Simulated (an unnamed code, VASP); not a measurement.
**Cross-check of SiTe2 between VASP and the unnamed code**

Aim: how closely do two programs agree when they are given the same cell, functional and k mesh? The cell is taken from a series of runs on this material, whose earlier steps may have relaxed, scaled, displaced or heated it; both programs get it as it stands.

Program: the unnamed code. Level of theory: plane waves, with VASP 6.6.1 beside it; PBEsol. Results are calculated unless marked as measured.

### 1. Starting point

The cell holds 3 atoms: 1 Si and 2 Te. Its edges and angles: a = 3.852 Å, b = 3.768 Å, c = 30.424 Å, α = 90.0°, β = 90.0°, γ = 120.7°. Vacuum lies along c.

### 2. The unnamed code: zone-centre phonons, PBEsol

The unnamed code runs on its PAW soft_1 files.

Second derivatives magnify differences that forces hide, and they need a tight electronic threshold.

input.yaml reads:

```yaml
crystal:
  lattice:
    - [3.8517940671, 0.0, 0.0]
    - [-1.9258970336, 3.2385937012, 0.0]
    - [0.0, 0.0, 30.424]
  atoms:
    - { symbol: Si, position: [0.0, 0.0, 0.328687878] }
    - { symbol: Te, position: [0.336331146, 0.6726622919, 0.3813394777] }
    - { symbol: Te, position: [0.663668854, 0.3273377081, 0.2760362783] }
  periodic: [true, true, false]
kpoints:
  mp_grid: { grid: [15, 15, 1] }
hamiltonian:
  xc: pbesol
  pseudopotentials: { kind: paw, paw: { folder: soft_1 }, xc_functional: pbe }
scf:
  occupations: { method: methfessel_paxton, width: 0.2 }
output:
  eigenvalues: true
phonons:
  method: dfpt
```

Command:

```
dft run input.yaml --threads 8 --pin off --max-ram 16384MiB --backend cpu --events-out ev --progress --plain --runs-dir out
```

Numbers of over 12 decimals in the logs are rounded to 6 here.

Output:

```text
Warning: crystal.symmetry: narrowed to the stabiliser of the run's FFT grids — unitary ops 4 → 2. A phonons.method: dfpt run fills in the rows of the dynamical matrix that it does not solve by its symmetry operations, which is exact only for operations that map its FFT grids onto themselves: filled in by any other, the frequencies could depend on the order in which like atoms are typed, or, by more than the grids' own error, on where the crystal sits among the grids' points. Excluded: 2 operations. The run can therefore solve more perturbations, solve them on more k-points, or both, and cost more. [rest of the remark cut]
Engine: dft, aarch64-unknown-linux-gnu
Pseudopotentials: kind: paw
Pseudopotential: Si, paw, valence charge 4, recommended cutoff 420 eV (normal), soft_1/Si.paw
Pseudopotential: Te, paw, valence charge 16, recommended cutoff 420 eV (normal), soft_1/Te.paw
Functional definition: PBEsol
  exchange = pbesol_x
  correlation = pbesol_c
Crystal: 3 atoms, lattice volume = 379.521 Å³
Basis set: ecut = 420 eV, 7433 PW (Γ), exchange–correlation on 54×54×432 points (8 copies of the dense FFT grid, shifted against one another)
Bands: 22, of which v1, the nominal top of the filled ones, is band 18 counted from 1 (17 counted from 0)
Symmetry: 4 space group operations
k-points: 64 of 225 (irreducible under 2 space group operations, time reversal used)
Non-local potential: Si, projectors of the file, l = 0: 2, l = 1: 2, l = 2: 1
Non-local potential: Te, projectors of the file, l = 0: 2, l = 1: 2, l = 2: 2, l = 3: 1
PAW form: soft (Blöchl's): semilocal exchange-correlation on the pseudo side does not see the compensation charge
PAW frozen core: Si, regenerated for the run's functional, and the local potential with it (the file was generated under x = pbe(κ = 0.804, μ = 0.219515), c = pbe(β = 0.066725))
PAW frozen core: Te, regenerated for the run's functional, and the local potential with it (the file was generated under x = pbe(κ = 0.804, μ = 0.219515), c = pbe(β = 0.066725))
PAW one-centre angular grid: Si, 110 points (default); XC on 64 Gauss nodes
PAW one-centre angular grid: Te, 590 points (default); XC on 64 Gauss nodes
Initial density: superposition of atomic densities (neutral atoms: chi_scale 0, normalization atom)
Initial wavefunctions: pseudopotential atomic-orbital guess
Functional: x = pbesol(κ = 0.804, μ = 0.123457), c = pbesol(β = 0.046)
iter 1 solved again at ethr=1.39e-3 eV; its pass at ethr=3.10e-3 eV (dr2=5.01e-1 eV) is discarded
SCF iter   1: F=—  HF=-14424.655267 eV  |F-HF|=—  |Δ(HF+E_count)|=         —  Δρ=9.61e-3  dr2=5.12e-1  ethr=1.39e-3  ⟨swp⟩=1.7  Hψ=14040  notcnv=0
preconditioner: auto → LDOS  [metal: Δε(μ)=0.070 eV  Ē_g=8.478 eV  σ=0.200 eV  W_gap=0.28  n_scr=16 (ndim 8)  ℏωp=7.6 eV  f_vac=0.748  D(μ)=1.49/eV (n_scr^D=8)  β→1.0]
SCF iter   2: F=—  HF=-14424.576742 eV  |F-HF|=—  |Δ(HF+E_count)|=   7.85e-2  S|Δr|=    0.00e0  Δρ=3.31e-3  dr2=1.42e-1  ethr=1.39e-3  ⟨swp⟩=4.5  Hψ=3470  notcnv=0
SCF iter   3: F=—  HF=-14424.554793 eV  |F-HF|=—  |Δ(HF+E_count)|=   2.19e-2  S|Δr|=    0.00e0  Δρ=1.63e-3  dr2=2.35e-2  ethr=3.96e-4  ⟨swp⟩=3.9  Hψ=4079  notcnv=0
SCF iter   4: F=—  HF=-14424.549577 eV  |F-HF|=—  |Δ(HF+E_count)|=   5.22e-3  S|Δr|=    0.00e0  Δρ=2.85e-4  dr2=9.22e-4  ethr=6.52e-5  ⟨swp⟩=3.5  Hψ=3141  notcnv=0
SCF iter   5: F=—  HF=-14424.549410 eV  |F-HF|=—  |Δ(HF+E_count)|=   1.68e-4  S|Δr|=    0.00e0  Δρ=8.07e-5  dr2=4.80e-5  ethr=2.56e-6  ⟨swp⟩=3.8  Hψ=3191  notcnv=0
SCF iter   6: F=—  HF=-14424.549399 eV  |F-HF|=—  |Δ(HF+E_count)|=   1.03e-5  S|Δr|=    0.00e0  Δρ=1.39e-5  dr2=8.74e-7  ethr=1.33e-7  ⟨swp⟩=3.8  Hψ=3558  notcnv=0
SCF iter   7: F=—  HF=-14424.549445 eV  |F-HF|=—  |Δ(HF+E_count)|=   4.55e-5  S|Δr|=    0.00e0  Δρ=3.61e-6  dr2=5.56e-8  ethr=2.43e-9  ⟨swp⟩=3.1  Hψ=3006  notcnv=0
SCF iter   8: F=—  HF=-14424.549445 eV  |F-HF|=—  |Δ(HF+E_count)|=   5.79e-8  S|Δr|=    0.00e0  Δρ=8.63e-7  dr2=3.07e-9  ethr=1.54e-10  ⟨swp⟩=3.2  Hψ=3216  notcnv=0
SCF iter   9: F=—  HF=-14424.549445 eV  |F-HF|=—  |Δ(HF+E_count)|=   1.23e-8  S|Δr|=    0.00e0  Δρ=2.44e-7  dr2=2.11e-10  ethr=8.53e-12  ⟨swp⟩=3.5  Hψ=3333  notcnv=0
SCF iter  10: F=—  HF=-14424.549445 eV  |F-HF|=—  |Δ(HF+E_count)|=   2.02e-9  S|Δr|=    0.00e0  Δρ=5.48e-8  dr2=1.25e-11  ethr=1.00e-12  ⟨swp⟩=2.9  Hψ=3069  notcnv=0
SCF iter  11: F=-14424.549445 eV  HF=-14424.549445 eV  |F-HF|=2.73e-11  |Δ(HF+E_count)|=  5.91e-10  S|Δr|=    0.00e0  Δρ=8.30e-9  dr2=2.21e-13  ethr=1.00e-12  ⟨swp⟩=14.2  Hψ=10249  notcnv=0
SCF 1 converged in 11 iterations: F = -14424.549445 eV  dr2 = 2.21e-13
  greatest PAW one-centre occupation: 0.998 electrons in one spin orbital (limit 2), on the Te atom at site 2 (counted from 0), in its partial waves of l = 2
DFPT response loops at Γ: preconditioner auto → none (partly filled bands, converged f_vac=0.752); β = 0.50; Broyden in place of MSR1
SCF converged after 11 iterations
Stability not checked: this state was not tested for a lower state beside it, because cold or Methfessel-Paxton smearing, or corrected tetrahedra, fill the levels in a way that the test cannot read (fill_not_monotonic; see scf.lower_state_search)
Free energy (F): -14424.549445 eV
Harris-Foulkes:  -14424.549445 eV  (|F-HF|=2.73e-11)
Internal energy: -14424.549077 eV  (E = F + TS)
E sigma→0 (E₀):  -14424.549353 eV
Entropy (-TS):   -0.000368 eV (-0.123 meV/atom)
Fermi energy:    -4.991575 eV
--- Per-component energies (eV) ---
  E_band       = -992.272745
  E_kinetic    = 386.251208
  E_local      = -57528.204609  (includes V_loc(G=0)·N_el)
  E_nonlocal   = 157.823908
  E_hartree    = 28518.479438
  E_xc         = -298.928862
  E_vxc        = -251.554569  (∫ρ·V_xc dr)
  E_paw        = -9684.296748  (= ΣΔE_a)
  E_vpaw       = -793.547779  (= ΣTr[D̂ρ^β])
  E_aug_tail   = 0.000213  (compensation charges beyond the density's cutoff)
  E_ewald      = 24023.545190
  E_core_change = 0.781183  (= ΣΔE_core)
  E_smearing   = -0.000368  (= −TS)
  E_closure    = -0.000000  (closes the sum)
  Σ components = -14424.549445   (vs F -14424.549445, Δ=0.00e0)
--- Band table (eV; the first three rows and the last of 64) ---
  k-point 0: bands = [... 14 lower, -5.7142, -5.4306, -5.0810, -4.9074, -3.6526, -2.0493, -1.7423, -1.5560]
  k-point 1: bands = [... 14 lower, -6.0771, -5.9850, -5.2706, -4.9455, -3.2204, -2.0167, -1.6747, -1.3725]
  k-point 2: bands = [... 14 lower, -6.6353, -6.4543, -6.0329, -4.8730, -3.0673, -2.0268, -1.4460, -0.7413]
  k-point 63: bands = [... 14 lower, -8.8082, -8.0144, -6.8780, -5.7158, -3.7031, -1.7816, -0.3980, 0.1985]
--- Phonons (Γ-DFPT): 9 representative perturbations + reference, on 64 of 225 k-points (Σ response iterations 33) ---
  ASR residual: 2.917e-5 → 0.000e0 eV/Å²; symmetrization residual: 1.019e-5 eV/Å²
  The last average, over the group as it would stand without the narrowing to the FFT grids, took up to 1.068e-6 eV/Å² of the zone centre's force constants
  ASR residual per site (eV/Å²): 2.92e-5 7.99e-6 8.66e-6
  Γ frequencies (cm⁻¹): 0.00 0.00 0.00 76.47 81.64 145.30 201.63 204.62 307.06
  non-analytic LO–TO correction: not included (Born effective charges unavailable; polar crystals: no LO–TO splitting at Γ)
```

Elapsed: 66 s, on 8 threads of Arm Neoverse V2, shared host; peak memory 2.1 GiB.

(Continued in part 2 of 2.)

[Lines on the potential files, build, host, timing and source positions are cut from VASP's logs without a mark.]

[Logs are printed without paths, hosts, clocks, repeated set-up lines and the standing remarks that a program may print on its own settings, such as how far it seeks lower states.]

[Hosts, paths, dates, database ids (printed as entryN), source tags and the programs' standing remarks are cut or masked in the printed files.]

[VASP runs that did not converge can be left out without a line of their own.]
